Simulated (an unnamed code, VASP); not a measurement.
# Cross-check of P between VASP and the unnamed code, part 2 of 2

One calculation is typed for both programs; each brings its own data sets. How far apart do they land? The cell is taken from a series of runs on this material, whose earlier steps may have relaxed, scaled, displaced or heated it; both programs get it as it stands.

VASP 6.6.1 and the unnamed code, in part a development build.

So far: The starting structure; VASP: G0W0 gap, PBE.

In doubt: GW ran without a cut-off Coulomb interaction for the vacuum, so the values of those runs are not to be relied on.

## 3. The unnamed code: G0W0 gap, PBE

Level of this step: the unnamed code beside VASP: G0W0 on Kohn-Sham DFT, plane waves, PBE (unnamed code).

The unnamed code runs on its PAW soft_1 files.

The same cell, functional and mesh now go to the unnamed code, which takes its cutoff from its data sets.

input.yaml reads:

```yaml
crystal:
  lattice:
    - [3.2544945226, 0.0, 0.0]
    - [-1.6272472613, 2.8184749331, 0.0]
    - [0.0, 0.0, 14.2]
  atoms:
    - { symbol: P, position: [0.3333333333, 0.6666666667, 0.5438560062] }
    - { symbol: P, position: [0.6666666667, 0.3333333333, 0.4561439938] }
  periodic: [true, true, true]
kpoints:
  mp_grid: { grid: [6, 6, 1] }
hamiltonian:
  xc: pbe
  pseudopotentials: { kind: paw, paw: { folder: soft_1 } }
scf:
  occupations: { method: fixed }
gw:
  n_empty_bands: 120
  ecut_chi: 55.0
  qp_bands: [v2, c2]
  qp_kpoints: band_edges
  screening: { model: contour_deformation }
```

Command:

```
$ dft run input.yaml --threads 4 --pin off --max-ram 17510MiB --backend cpu --events-out ev --progress --plain --runs-dir out
```

Numbers of over 12 decimals in the logs are rounded to 6 here.

Output:

```text
Engine: dft (development build), aarch64-unknown-linux-gnu
Pseudopotentials: kind: paw
Pseudopotential: P, paw, valence charge 5, recommended cutoff 420 eV (normal), soft_1/P.paw
Functional definition: PBE
  parameter kappa = 0.804
  parameter beta = 0.066725
  exchange = pbe_x(kappa = kappa, mu = beta*pi^2/3)
  correlation = pbe_c(beta = beta)
davidson cushion auto → on  (no smearing: the cushion is to keep the highest requested band from converging to the state above it; pin scf.eigensolver.cushion to override)
Crystal: 2 atoms, lattice volume = 130.252 Å³
Basis set: ecut = 420 eV, 2603 PW (Γ)
Bands: 9, of which v1, the nominal top of the filled ones, is band 5 counted from 1 (4 counted from 0)
Symmetry: 12 space group operations
Space group: P-3m1 (ITA 164), of the structure as read, at distance tolerance 5.1e-5 Å
k-points: 7 of 36
Non-local potential: P, projectors of the file, l = 0: 2, l = 1: 2, l = 2: 1
PAW form: soft (Blöchl's): semilocal exchange-correlation on the pseudo side does not see the compensation charge
PAW one-centre angular grid: P, 110 points (default); XC on 64 Gauss nodes
Initial density: superposition of atomic densities (neutral atoms: chi_scale 0, normalization atom)
Initial wavefunctions: pseudopotential atomic-orbital guess
Functional: x = pbe(κ = 0.804, μ = 0.219515), c = pbe(β = 0.066725)
iter 1 solved again at ethr=4.60e-3 eV; its pass at ethr=1.00e-1 eV (dr2=4.60e-1 eV) is discarded
SCF iter   1: F=—  HF=-1511.398732 eV  |F-HF|=—  |Δ(HF+E_count)|=         —  Δρ=2.13e-2  dr2=4.49e-1  ethr=4.60e-3  ⟨swp⟩=3.7  Hψ=439  notcnv=0
PPCG with updated residuals makes no iteration of this SCF: the run types basis.precision: f64, or is of a kind whose eigensolves stay in double precision
preconditioner: auto → none  [insulator: Δε(μ)=1.998 eV  Ē_g=10.210 eV  n_scr=8 (ndim 8)  ℏωp=10.3 eV  f_vac=0.595  ε∞_Penn≈2.0]
SCF iter   2: F=—  HF=-1511.304831 eV  |F-HF|=—  |Δ(HF+E_count)|=   9.39e-2  Δρ=9.73e-3  dr2=7.64e-2  ethr=4.49e-3  ⟨swp⟩=2.4  Hψ=158  notcnv=0  defer=1
iter 3 solved again at ethr=1.18e-5 eV; its pass at ethr=7.64e-4 eV (dr2=1.18e-3 eV) is discarded
SCF iter   3: F=—  HF=-1511.291740 eV  |F-HF|=—  |Δ(HF+E_count)|=   1.31e-2  Δρ=9.71e-4  dr2=1.09e-3  ethr=1.18e-5  ⟨swp⟩=4.7  Hψ=402  notcnv=0  defer=2
SCF iter   4: F=—  HF=-1511.291521 eV  |F-HF|=—  |Δ(HF+E_count)|=   2.19e-4  Δρ=2.11e-4  dr2=4.22e-5  ethr=1.09e-5  ⟨swp⟩=3.1  Hψ=194  notcnv=0  defer=1
SCF iter   5: F=—  HF=-1511.291523 eV  |F-HF|=—  |Δ(HF+E_count)|=   1.57e-6  Δρ=3.09e-5  dr2=9.32e-7  ethr=4.22e-7  ⟨swp⟩=3.1  Hψ=199  notcnv=0
SCF iter   6: F=-1511.291523 eV  HF=-1511.291523 eV  |F-HF|=2.43e-8  |Δ(HF+E_count)|=   5.17e-7  Δρ=5.01e-6  dr2=1.92e-8  ethr=9.32e-9  ⟨swp⟩=4.1  Hψ=225  notcnv=0  defer=1
SCF 1 converged in 6 iterations: F = -1511.291523 eV  dr2 = 1.92e-8
  greatest PAW one-centre occupation: 0.815 electrons in one spin orbital (limit 2), on the P atom at site 1 (counted from 0), in its partial waves of l = 0
NSCF: frozen V_eff on 1 k-points
NSCF: frozen V_eff on 1 k-points
[...]
G₀W₀ screening: q 1/7
[... further progress lines ...]
SCF converged after 6 iterations
Free energy (F): -1511.291523 eV
Harris-Foulkes:  -1511.291523 eV  (|F-HF|=2.43e-8)
Internal energy: -1511.291523 eV  (E = F + TS)
E sigma→0 (E₀):  -1511.291523 eV
Fermi energy:    -2.553244 eV
--- Per-component energies (eV) ---
  E_band       = -77.470406
  E_kinetic    = 135.828360
  E_local      = -1565.457175  (includes V_loc(G=0)·N_el)
  E_nonlocal   = 65.366757
  E_hartree    = 711.411506
  E_xc         = -144.756001
  E_vxc        = -120.598626  (∫ρ·V_xc dr)
  E_paw        = -1116.340868  (= ΣΔE_a)
  E_vpaw       = -15.431946  (= ΣTr[D̂ρ^β])
  E_aug_tail   = -0.000001  (compensation charges beyond the density's cutoff)
  E_ewald      = 402.655898
  E_smearing   = -0.000000  (= −TS)
  E_closure    = 0.000000  (closes the sum)
  Σ components = -1511.291523   (vs F -1511.291523, Δ=0.00e0)
--- Band table (eV; the first three rows and the last of 7) ---
  k-point 0: bands = ["-16.7579", "-8.9979", "-3.0060", "-2.5655", "-2.5655", "1.4545", "1.4624", "1.4624", "2.8638"]
  k-point 1: bands = ["-16.3043", "-8.7209", "-5.0953", "-3.3735", "-2.7586", "0.4639", "2.4371", "3.1873", "3.4172"]
  k-point 2: bands = ["-14.9943", "-9.5422", "-6.6419", "-4.3909", "-2.8013", "-0.5753", "1.5720", "2.9641", "4.7259"]
  k-point 6: bands = ["-12.1817", "-12.1817", "-7.9394", "-4.2676", "-4.2676", "-0.4025", "3.0180", "3.0180", "5.7944"]
fft plans: ranked — 6 lengths (probe disabled); 4 noted on the structural route
--- G₀W₀: contour deformation, n_omega = 16, frequency_scale = 25.0000 eV, 36 q-points, 120 empty bands' worth ---
  ε⁻¹(q→0, 0) head = 0.307862
  undamped window: 1.5824 to 1.7808 eV across q-mesh
  static-remainder magnitude (band-truncation diagnostic): 0.0000 eV
  bands read: the sum over 125 bands ends inside a degenerate multiplet in 2 slots, whose members it reads at an even weight; the widest, k=0: bands 125 to 126 (counted from 1) at 1/2 each
  gw.qp_kpoints: band_edges: 6 of 7 stored k-points solved, in 1 pass; an edge of the gap read off the rows below is read off those points alone
    valence top: of the k-points left out ik 5 came nearest to being solved in a further pass, in band 5 (counted from 1, as in the quasiparticle table): it holds the edge there only if its correction is more favourable than any solved in that band by at least 0.786 eV; those differ by 0.348 eV
    conduction bottom: of the k-points left out ik 5 came nearest to being solved in a further pass, in band 6 (counted from 1, as in the quasiparticle table): it holds the edge there only if its correction is more favourable than any solved in that band by at least 1.047 eV; those differ by 0.096 eV
    ik  band        ε_KS         Σx   Σc(E_QP)       V_xc       Z   E_QP_lin       E_QP  E_QP is
     0     4     -2.5655   -16.7359     1.3344   -15.1426  0.7522    -2.8254    -2.8243  root
     0     5     -2.5655   -16.7359     1.3344   -15.1426  0.7522    -2.8254    -2.8243  root
     0     6  beyond_window: the residue of the level at -0.5753 eV is asked at E = 1.4545 eV, beyond the undamped window of 1.5922 eV
     0     7  beyond_window: the residue of the level at -0.5753 eV is asked at E = 1.4624 eV, beyond the undamped window of 1.5922 eV
     1     4     -3.3735   -16.6113     1.5576   -14.7479  0.7448    -3.6811    -3.6793  root
     1     5     -2.7586   -14.2884     1.7793   -11.9019  0.7292    -3.3760    -3.3657  root
     1     6  beyond_window: the residue of the level at -0.5753 eV is asked at E = 1.0071 eV, beyond the undamped window of 1.5824 eV
     1     7  beyond_window: the residue of the level at 0.4639 eV is asked at E = 2.4371 eV, beyond the undamped window of 1.7808 eV
     2     4  beyond_window: the residue of the level at -2.7586 eV is asked at E = -4.3909 eV, beyond the undamped window of 1.5824 eV
     2     5     -2.8013   -15.5440     1.7090   -13.3452  0.7282    -3.2970    -3.2911  root
     2     6     -0.5753    -8.0571    -3.3579   -12.1660  0.7599     0.1868     0.1757  root
     2     7  beyond_window: the residue of the level at -0.5753 eV is asked at E = 1.5720 eV, beyond the undamped window of 1.7808 eV
     3     4  beyond_window: the residue of the level at -2.8013 eV is asked at E = -4.7717 eV, beyond the undamped window of 1.5824 eV
     3     5  beyond_window: the residue of the level at -2.5532 eV is asked at E = -4.2027 eV, beyond the undamped window of 1.6495 eV
     3     6     -0.4914    -7.9142    -3.5648   -12.2707  0.7615     0.3133     0.3003  root
     3     7  beyond_window: the residue of the level at -0.5753 eV is asked at E = 1.0797 eV, beyond the undamped window of 1.5824 eV
     4     4  beyond_window: the residue of the level at -2.5532 eV is asked at E = -5.2584 eV, beyond the undamped window of 1.7808 eV
     4     5     -2.5532   -15.1239     1.6786   -12.9195  0.7319    -3.0856    -3.0791  root
     4     6  beyond_window: the residue of the level at -0.5753 eV is asked at E = 1.0106 eV, beyond the undamped window of 1.5824 eV
     4     7  beyond_window: the residue of the level at -0.5753 eV is asked at E = 1.7892 eV, beyond the undamped window of 1.5824 eV
     6     4  beyond_window: the residue of the level at -2.5532 eV is asked at E = -4.2676 eV, beyond the undamped window of 1.6593 eV
     6     5  beyond_window: the residue of the level at -2.5532 eV is asked at E = -4.2676 eV, beyond the undamped window of 1.6593 eV
     6     6     -0.4025    -7.2055    -3.3032   -11.2041  0.7541     0.3026     0.2929  root
     6     7  beyond_window: the residue of the level at -0.4025 eV is asked at E = 3.0180 eV, beyond the undamped window of 1.7808 eV
```

Run time: 6.8 s. Hardware: 4 threads of Arm Neoverse V1, shared host; peak memory 0.44 GiB.

## 4. Differences

Known differences besides the potentials themselves: fixed occupations in the unnamed code, narrow Gaussian smearing in VASP; the cutoff is 420 eV in the unnamed code and 300 eV in VASP; VASP leaves aspherical gradient terms in its spheres out (LASPH is not set), the unnamed code keeps them; the unnamed code integrates over frequency by contour deformation, VASP on a grid of NOMEGA points; the unnamed code's G0W0 levels solve the quasiparticle equation, VASP's are linearised. Total energies have different zeros and are not compared.

The two programs side by side:

```tsv
quantity	unnamed code	VASP	difference
G0W0 gap on the mesh (eV)	3.00	2.97	+0.03
Kohn-Sham gap under it (eV)	1.98	1.98	0.00
```

With vacuum in the cell, a pressure given here is an average over mostly empty space and none of the material.

## 5. What came out

```json
{"difference in G0W0 gap on the mesh (G0W0 gap, PBE)": "0.030 eV"}
```

**Reading.** The difference in G0W0 gap on the mesh is 0.030 eV (G0W0 gap, PBE). How closely two codes agree says nothing of how well the functional describes the real material.

[Lines on the potential files, build, host, timing and source positions are cut from VASP's logs without a mark.]

[Logs are printed without paths, hosts, clocks, repeated set-up lines and the standing remarks that a program may print on its own settings, such as how far it seeks lower states.]

[Hosts, paths, dates, database ids (printed as entryN), source tags and the programs' standing remarks are cut or masked in the printed files.]
